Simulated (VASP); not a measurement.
Be2Al5:

```xyz
7
Lattice="6.4106 0.0000 0.0000 0.0000 6.4106 0.0000 0.0000 0.0000 2.6881" Properties=species:S:1:pos:R:3 pbc="T T T"
Be    3.2053    0.0000    0.0000
Be    0.0000    3.2053    0.0000
Al    5.0686    5.0686    1.3440
Al    1.3420    1.3420    1.3440
Al    1.3420    5.0686    1.3440
Al    5.0686    1.3420    1.3440
Al    3.2053    3.2053    1.3440
```

The cell was built by a generator and needn't be a form met in nature.

```yaml
Program: VASP 6.6.1
Task: relaxation of cell and atoms
Functional: LDA
Potentials_or_basis: VASP PAW LDA potentials, release 64 (Be, Al)
Cutoff: 600 eV
k_mesh: 3 × 3 × 7
Occupations: fermi-dirac, width 0.05 eV
Spin: no spin polarisation
```

At the start: pressure -2.6 GPa; volume 15.78 Å³/atom.

Where does the relaxation end?

Over 9 steps the energy falls by 6.7 meV/atom and the volume is 15.17 Å³/atom (-3.9 %); space group P4/mmm (No. 123, to 0.05 Å).

The path:
```
step  energy change (eV)  largest force (eV/Å)  pressure (GPa)  volume (Å³)
   1              0.0000                0.0335           -2.62       110.47
   2             -0.0345                0.0392            0.05       106.39
   3             -0.0345                0.0392            0.04       106.40
   4             -0.0392                0.0348            0.08       106.21
   5             -0.0465                0.0030            0.31       105.79
   6             -0.0466                0.0021            0.35       105.74
   7             -0.0466                0.0001            0.33       105.76
   8             -0.0469                0.0041           -0.17       106.43
   9             -0.0471                0.0026            0.02       106.18
```

Final structure:
```
Be Al
1.0
     6.27544    0.00000    0.00000
     0.00000    6.27544    0.00000
     0.00000    0.00000    2.69617
Be Al
2 5
Direct
  0.50000 0.00000 0.00000
  0.00000 0.50000 0.00000
  0.79162 0.79162 0.50000
  0.20838 0.20838 0.50000
  0.20838 0.79162 0.50000
  0.79162 0.20838 0.50000
  0.50000 0.50000 0.50000
```

The LDA cell relaxation behind this (7 atoms in its input) took 34 s of wall time on one MPI rank of Intel Xeon 6975P-C (Granite Rapids). The command was `mpirun -np 1 vasp_std > vasp.out`. The host was shared with other jobs.

A second look at the settings:

There is a warning in the output of the VASP run above:

```
Your highest band is occupied at some k-points! Unless you are
performing a calculation for an insulator or semiconductor, without
unoccupied bands, you have included TOO FEW BANDS!! Please increase
the parameter NBANDS in file INCAR to ensure that the highest band
is unoccupied at all k-points. It is always recommended to include
a few unoccupied bands to accelerate the convergence of
molecular-dynamics runs (even for insulators or semiconductors),
since the presence of unoccupied bands improves wavefunction
prediction and helps to suppress 'band-crossings'.
```

With 13 bands the highest one wasn't always empty. A run without an empty band can't tell whether further states should be occupied, and if they should, its results are off.

The run was repeated with this line in the INCAR, all else as before:

```
NBANDS = 19
```

The warning no longer appears.

|  | first run | second run |
| --- | --- | --- |
| relaxed volume per atom (Å³) | 15.17 | 15.17 |
| relaxed length of the first cell vector (Å) | 6.275 | 6.275 |
| relaxed length of the third cell vector (Å) | 2.696 | 2.696 |

Here the values hardly move, which could only be known by checking.

Both runs used VASP 6.6.1, the later one in a build with local bug fixes. The second took 46 s on one core of an Intel Xeon 6975P-C, on a shared host.
